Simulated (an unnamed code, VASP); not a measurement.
# Te2Mo in two plane-wave programs, part 2 of 2

Aim: how closely do two programs agree when they are given the same cell, functional and k mesh? The structure shown is the start of the unnamed-code relaxation below; VASP solves that cell, so the two are compared at the walk's first step.

VASP 6.6.1 and the unnamed code.

So far: The structure; the unnamed code: relaxation, r2SCAN with D3(BJ).

## 3. VASP: single point, r2SCAN with D3(BJ), start cell

Level of this step: r2SCAN with D3(BJ), no spin polarisation; plane waves and PAW (Te, Mo_sv) (VASP).

The same cell, functional, mesh and smearing now go to VASP, with its own data sets.

Lines of VASP's logs that name or quote its potential files are left out.

The input, INCAR:

```
SYSTEM = Te2Mo
PREC = Accurate
ENCUT = 440
EDIFF = 1E-06
NELM = 200
ISMEAR = -1
SIGMA = 0.02
LREAL = .FALSE.
ALGO = All
METAGGA = R2SCAN
IVDW = 12
VDW_S6 = 1
VDW_S8 = 0.78981345
VDW_A1 = 0.49484001
VDW_A2 = 5.73083694
LASPH = .TRUE.
NBANDS = 32
LORBIT = 11
LWAVE = .FALSE.
LCHARG = .FALSE.
ISIF = 2
GGA_COMPAT = .FALSE.
EFERMI = MIDGAP
LMIXTAU = .TRUE.
KPAR = 2
ISEARCH = 1
```

The input, POSCAR:

```
Te2Mo
1.0
    3.5182000000      0.0000000000      0.0000000000
   -1.7591000000      3.0468510000      0.0000000000
    0.0000000000      0.0000000000     26.5919890000
Te Mo
4 2
Direct
    0.3333333333      0.6666666667      0.6991575169
    0.3333333333      0.6666666667      0.5635832656
    0.6666666667      0.3333333333      0.4364167344
    0.6666666667      0.3333333333      0.3008424831
    0.6666666667      0.3333333333      0.6313703725
    0.3333333333      0.6666666667      0.3686295899
```

The input, KPOINTS:

```
Automatic mesh
0
Gamma
12 12 1
0 0 0
```

Potentials, in the order of the species: Te and Mo_sv (PBE family, release 64).

On the command line:

```bash
> mpirun -np 2 vasp_std
```

Numbers of over 12 decimals in the logs are rounded to 6 here.

Log:

```text
[banner, memory and clock lines left out]
running    2 mpi-ranks, on    1 nodes
 distrk:  each k-point on    1 cores,    2 groups
 distr:  one band on    1 cores,    1 groups

 POSCAR found type information on POSCAR TeMo
 POSCAR found :  2 types and       6 ions
|                                                                             |
|               ----> ADVICE to this user running VASP <----                  |
|                                                                             |
|     You enforced a specific xc type in the INCAR file but a different       |
|     [... a line on the potential file left out ...]
|     I HOPE YOU KNOW WHAT YOU ARE DOING!                                     |
|                                                                             |

 LDA part: xc-table for (None), standard interpolation
 POSCAR, INCAR and KPOINTS ok, starting setup
 FFT: planning ... GRIDC
 FFT: planning ... GRID_SOFT
 FFT: planning ... GRID
 WAVECAR not read
 entering main loop
       N       E                     dE             d eps       ncg     rms           ort
DAV:   1     0.225119522114E+03    0.22512E+03   -0.24774E+04   608   0.122E+03
DAV:   2    -0.147539934149E+03   -0.37266E+03   -0.36370E+03   608   0.285E+02
DAV:   3    -0.170561364908E+03   -0.23021E+02   -0.22720E+02   608   0.624E+01
DAV:   4    -0.171396476275E+03   -0.83511E+00   -0.82866E+00   608   0.114E+01
DAV:   5    -0.171414303266E+03   -0.17827E-01   -0.17819E-01   608   0.179E+00
SDA:   6    -0.152999806202E+03    0.18414E+02   -0.17819E-01   608   0.171E+02   0.000E+00
 gam= 0.000 g(H,U,f)=  0.146E+02 0.251E+01 0.177E-11 ort(H,U,f) = 0.000E+00 0.000E+00 0.000E+00
 gam= 0.000 trial= 0.400  step=  0.2264 mean=  0.4000
CGA:   7    -0.154949028238E+03   -0.19492E+01   -0.19327E+01   608   0.289E+01   0.482E-01
 gam= 0.169 g(H,U,f)=  0.281E+01 0.810E-01 0.317E-10 ort(H,U,f) = 0.909E-01-0.428E-01-0.196E-10
 gam= 0.169 trial= 0.383  step=  0.2828 mean=  0.3826
CGA:   8    -0.155358983455E+03   -0.40996E+00   -0.41015E+00   608   0.957E+00   0.151E-02
 gam= 0.331 g(H,U,f)=  0.938E+00 0.189E-01 0.269E-11 ort(H,U,f) =-0.249E-01 0.264E-01 0.452E-11
 gam= 0.331 trial= 0.373  step=  0.2402 mean=  0.3727
CGA:   9    -0.155474074767E+03   -0.11509E+00   -0.11504E+00   608   0.319E+00   0.553E-03
 gam= 0.333 g(H,U,f)=  0.311E+00 0.764E-02 0.406E-14 ort(H,U,f) =-0.113E-01 0.119E-01-0.239E-13
 gam= 0.333 trial= 0.359  step=  0.2788 mean=  0.3594
CGA:  10    -0.155518532847E+03   -0.44458E-01   -0.44484E-01   608   0.129E+00   0.351E-03
 gam= 0.405 g(H,U,f)=  0.127E+00 0.225E-02 0.231E-15 ort(H,U,f) =-0.611E-02 0.646E-02 0.200E-14
 gam= 0.405 trial= 0.351  step=  0.2714 mean=  0.3514
CGA:  11    -0.155536046920E+03   -0.17514E-01   -0.17527E-01   608   0.394E-01   0.145E-03
 gam= 0.305 g(H,U,f)=  0.346E-01 0.480E-02 0.318E-12 ort(H,U,f) =-0.245E-02 0.260E-02 0.116E-12
 gam= 0.305 trial= 0.343  step=  0.3544 mean=  0.3434
CGA:  12    -0.155543031596E+03   -0.69847E-02   -0.69849E-02   608   0.181E-01  -0.431E-04
 gam= 0.460 g(H,U,f)=  0.169E-01 0.115E-02 0.345E-13 ort(H,U,f) =-0.291E-02 0.287E-02 0.942E-13
 gam= 0.460 trial= 0.344  step=  0.3482 mean=  0.3445
CGA:  13    -0.155546180203E+03   -0.31486E-02   -0.31487E-02   608   0.781E-02  -0.328E-04
 gam= 0.432 g(H,U,f)=  0.747E-02 0.340E-03 0.124E-14 ort(H,U,f) =-0.897E-03 0.864E-03 0.122E-13
 gam= 0.432 trial= 0.345  step=  0.4303 mean=  0.3448
CGA:  14    -0.155547860862E+03   -0.16807E-02   -0.16784E-02   608   0.415E-02   0.497E-04
 gam= 0.531 g(H,U,f)=  0.386E-02 0.290E-03 0.395E-14 ort(H,U,f) =-0.416E-03 0.466E-03 0.101E-13
 gam= 0.531 trial= 0.353  step=  0.4205 mean=  0.3534
CGA:  15    -0.155548740597E+03   -0.87973E-03   -0.87742E-03   608   0.162E-02   0.692E-04
 gam= 0.391 g(H,U,f)=  0.157E-02 0.471E-04 0.398E-15 ort(H,U,f) =-0.876E-04 0.157E-03 0.248E-14
 gam= 0.391 trial= 0.360  step=  0.4446 mean=  0.3601
CGA:  16    -0.155549107210E+03   -0.36661E-03   -0.36606E-03   608   0.727E-03   0.130E-04
 gam= 0.449 g(H,U,f)=  0.717E-03 0.984E-05 0.632E-17 ort(H,U,f) = 0.468E-04-0.337E-04-0.148E-15
 gam= 0.449 trial= 0.369  step=  0.4468 mean=  0.3686
CGA:  17    -0.155549270340E+03   -0.16313E-03   -0.16369E-03   608   0.303E-03  -0.143E-04
 gam= 0.417 g(H,U,f)=  0.269E-03 0.338E-04 0.688E-16 ort(H,U,f) =-0.326E-04 0.182E-04 0.180E-15
 gam= 0.417 trial= 0.376  step=  0.4710 mean=  0.3764
CGA:  18    -0.155549339908E+03   -0.69568E-04   -0.70002E-04   608   0.137E-03  -0.898E-05
 gam= 0.450 g(H,U,f)=  0.119E-03 0.173E-04 0.428E-16 ort(H,U,f) =-0.179E-05-0.719E-05-0.103E-15
 gam= 0.450 trial= 0.386  step=  0.4420 mean=  0.3858
CGA:  19    -0.155549369286E+03   -0.29379E-04   -0.29281E-04   608   0.603E-04   0.348E-05
 gam= 0.442 g(H,U,f)=  0.508E-04 0.952E-05 0.532E-18 ort(H,U,f) =-0.814E-06 0.430E-05-0.358E-18
 gam= 0.442 trial= 0.391  step=  0.3489 mean=  0.3915
CGA:  20    -0.155549379993E+03   -0.10707E-04   -0.10789E-04   608   0.324E-04   0.390E-05
 gam= 0.537 g(H,U,f)=  0.265E-04 0.586E-05 0.274E-17 ort(H,U,f) = 0.333E-05 0.568E-06 0.784E-18
 gam= 0.537 trial= 0.387  step=  0.3310 mean=  0.3872
CGA:  21    -0.155549385625E+03   -0.56319E-05   -0.57035E-05   608   0.115E-04   0.256E-05
 gam= 0.357 g(H,U,f)=  0.101E-04 0.150E-05 0.182E-17 ort(H,U,f) = 0.154E-05 0.102E-05 0.250E-17
 gam= 0.357 trial= 0.382  step=  0.5044 mean=  0.3816
CGA:  22    -0.155549388783E+03   -0.31585E-05   -0.31428E-05   608   0.464E-05   0.270E-06
 gam= 0.402 g(H,U,f)=  0.435E-05 0.289E-06 0.321E-18 ort(H,U,f) =-0.903E-07 0.361E-06 0.111E-17
 gam= 0.402 trial= 0.394  step=  0.6716 mean=  0.3939
  final corrected         step=  0.5606 harm=  0.5166 4th-ord=  0.5606
  steps along line     -0.39386E-04   0.39386E-04   0.39386E+00   0.67153E+00   0.67161E+00
  energies along line   0.18712E-09  -0.18712E-09  -0.13225E-05  -0.13984E-05  -0.13983E-05
 trl  23    -0.155549390182E+03   -0.13983E-05   -0.14753E-05   608   0.475E-05  -0.143E-05
CGA:  24    -0.155549390236E+03   -0.14530E-05   -0.14753E-05   608   0.319E-05  -0.405E-06
 gam= 0.688 g(H,U,f)=  0.261E-05 0.578E-06 0.487E-19 ort(H,U,f) =-0.212E-06-0.192E-06-0.291E-18
 gam= 0.688 trial= 0.422  step=  0.3378 mean=  0.4216
  final corrected         step=  0.2778 harm=  0.2792 4th-ord=  0.2778
  steps along line     -0.42163E-04   0.42163E-04   0.42163E+00   0.33777E+00   0.33786E+00
  energies along line   0.12286E-09  -0.12286E-09  -0.46189E-06  -0.51759E-06  -0.51754E-06
 trl  25    -0.155549390754E+03   -0.51756E-06   -0.53809E-06   608   0.291E-05  -0.612E-06
CGA:  26    -0.155549390749E+03   -0.51242E-06   -0.53809E-06   608   0.157E-05   0.147E-07
 gam= 0.492 g(H,U,f)=  0.140E-05 0.176E-06 0.440E-19 ort(H,U,f) = 0.273E-06-0.258E-06 0.143E-18
 gam= 0.492 trial= 0.413  step=  0.5149 mean=  0.4132
 final diagonalization occupied
   1 F= -.15678226E+03 E0= -.15678226E+03  d E =-.212263E-11
```

From OUTCAR (step 3):

```text
ion  position               nearest neighbor table
   1  0.333  0.667  0.699-   5 2.72   5 2.72   5 2.72   2 3.61
   2  0.333  0.667  0.564-   5 2.72   5 2.72   5 2.72   1 3.61
   3  0.667  0.333  0.436-   6 2.72   6 2.72   6 2.72   4 3.61
   4  0.667  0.333  0.301-   6 2.72   6 2.72   6 2.72   3 3.61
   5  0.667  0.333  0.631-   2 2.72   2 2.72   2 2.72   1 2.72   1 2.72   1 2.72
   6  0.333  0.667  0.369-   4 2.72   4 2.72   4 2.72   3 2.72   3 2.72   3 2.72

  LATTYP: Found a hexagonal cell.
 ALAT       =     3.5182000000
 C/A-ratio  =     7.5584074243

 Subroutine GETGRP returns: Found 12 space group operations
 (whereof 12 operations were pure point group operations)

The static configuration has the point symmetry D_3d.

 Found     19 irreducible k-points:

   k-points           NKPTS =     19   k-points in BZ     NKDIM =     19   number of bands    NBANDS=     32

   dimension x,y,z NGX =    24 NGY =   24 NGZ =  192
   dimension x,y,z NGXF=    48 NGYF=   48 NGZF=  384

   ENCUT  =  440.0 eV  32.34 Ry    5.69 a.u.   6.02  6.02 45.48*2*pi/ulx,y,z

   NELECT =      52.0000    total number of electrons

 k-points in reciprocal lattice and weights: Automatic mesh
   0.00000000  0.00000000  0.00000000       0.007
   0.08333333  0.00000000  0.00000000       0.042
   0.16666667  0.00000000  0.00000000       0.042
   0.25000000  0.00000000  0.00000000       0.042
   0.33333333 -0.00000000  0.00000000       0.042
   0.41666667  0.00000000  0.00000000       0.042
   0.50000000  0.00000000  0.00000000       0.021
   0.08333333  0.08333333  0.00000000       0.042
   0.16666667  0.08333333  0.00000000       0.083
[...]
0.33333333  0.25000000  0.00000000       0.083
   0.33333333  0.33333333  0.00000000       0.014

 average (electrostatic) potential at core
       1 -97.2366       2 -97.2435       3 -97.2435       4 -97.2367       5 -84.8168
       6 -84.8169

 E-fermi :   2.4895

 k-point     1 :       0.0000    0.0000    0.0000
  band No.  band energies     occupation
    ...
     22       0.8034      2.00000
     23       0.8222      2.00000
     24       0.8222      2.00000
     25       1.1070      2.00000
     26       1.8500      2.00000
     27       5.0036      0.00000
     28       5.0067      0.00000
     29       5.0823      0.00000
     30       5.0930      0.00000
     31       5.3142      0.00000
    ...

 k-point     2 :       0.0833    0.0000    0.0000
  band No.  band energies     occupation
    ...
     22       0.6867      2.00000
     23       0.8071      2.00000
     24       0.9845      2.00000
     25       1.1325      2.00000
     26       1.8105      2.00000
     27       4.6448      0.00000
     28       4.7163      0.00000
     29       4.8291      0.00000
     30       4.8918      0.00000
     31       5.0538      0.00000
    ...

 k-point     3 :       0.1667    0.0000    0.0000
  band No.  band energies     occupation
    ...
     22       0.3562      2.00000
     23       0.6658      2.00000
     24       0.9864      2.00000
     25       1.0937      2.00000
     26       1.5141      2.00000
     27       3.9215      0.00000
     28       4.0385      0.00000
     29       4.1878      0.00000
     30       4.3256      0.00000
     31       4.5227      0.00000
    ...

 Edisp (eV)   -1.23287

  Total       0.85529     0.85529     0.15628     0.00000     0.00000     0.00000
  in kB       4.80732     4.80732     0.87839     0.00000     0.00000     0.00000
  external pressure =        3.50 kB  Pullay stress =        0.00 kB

  energy-cutoff  :      440.00
  volume of cell :      285.05
      direct lattice vectors                 reciprocal lattice vectors
     3.518200000  0.000000000  0.000000000     0.284236257  0.164103857  0.000000000
    -1.759100000  3.046851000  0.000000000     0.000000000  0.328207713  0.000000000
     0.000000000  0.000000000 26.591989000     0.000000000  0.000000000  0.037605310

 POSITION                                       TOTAL-FORCE (eV/Angst)
 -----------------------------------------------------------------------------------
     -0.00000      2.03123     18.59199        -0.000000     -0.000000      0.000011
     -0.00000      2.03123     14.98680         0.000000     -0.000000      0.022902
      1.75910      1.01562     11.60519        -0.000000      0.000000     -0.022902
      1.75910      1.01562      8.00000        -0.000000      0.000000     -0.000011
      1.75910      1.01562     16.78939        -0.000000     -0.000000      0.028032
     -0.00000      2.03123      9.80259         0.000000      0.000000     -0.028032
 -----------------------------------------------------------------------------------
    total drift:                                0.000000     -0.000000      0.002678

  FREE ENERGIE OF THE ION-ELECTRON SYSTEM (eV)
  ---------------------------------------------------
  free  energy   TOTEN  =      -156.7822586132 eV

  energy  without entropy=     -156.7822586132  energy(sigma->0) =     -156.78225861

 total charge
# of ion       s       p       d       tot
------------------------------------------
    1        1.390   2.024   0.064   3.478
    2        1.393   2.021   0.066   3.480
    3        1.393   2.021   0.066   3.480
    4        1.390   2.024   0.064   3.478
    5        2.248   6.151   3.958  12.358
    6        2.248   6.151   3.958  12.358
--------------------------------------------------
tot         10.063  20.394   8.175  38.632

[... 3 further parts left out ...]
```

This run has no spin polarisation, so a moment on Mo, if there is one, isn't seen.

## 4. Comparison

Known differences besides the potentials themselves: VASP keeps PBE cores, the unnamed code makes them for the functional; the data sets hold 92 valence electrons in the unnamed code (on its default PAW (the set named soft_2) files) and 52 in VASP; the cutoff is 500 eV in the unnamed code and 440 eV in VASP. Total energies have different zeros and are not compared.

At this near-relaxed geometry the largest component of a force difference is 27 meV/Å. With vacuum in the cell, a pressure given here is an average over mostly empty space and none of the material.

## 5. Results

```yaml
r_m_s_force_difference_single_point_r2scan_with_d3_bj_start_cell: 12 meV/Å
```

**Reading.** The r.m.s. force difference is 12 meV/Å (single point, r2SCAN with D3(BJ), start cell), at about the 12 meV/Å picked in this series as the mark of a large difference. The data sets hold unlike numbers of valence electrons (92 in the unnamed code and 52 in VASP), so part of the differences comes from the potentials. What causes the difference of the single point, r2SCAN with D3(BJ), start cell pair stays open here. VASP runs on this material, other cells of it included, that failed, at least at their first try: single point, r2SCAN (not converged). How closely two codes agree says nothing of how well the functional describes the real material.

[Lines on the potential files, build, host, timing and source positions are cut from VASP's logs without a mark.]

[Logs are printed without paths, hosts, clocks, repeated set-up lines and the standing remarks that a program may print on its own settings, such as how far it seeks lower states.]

[Hosts, paths, dates, database ids (printed as entryN), source tags and the programs' standing remarks are cut or masked in the printed files.]
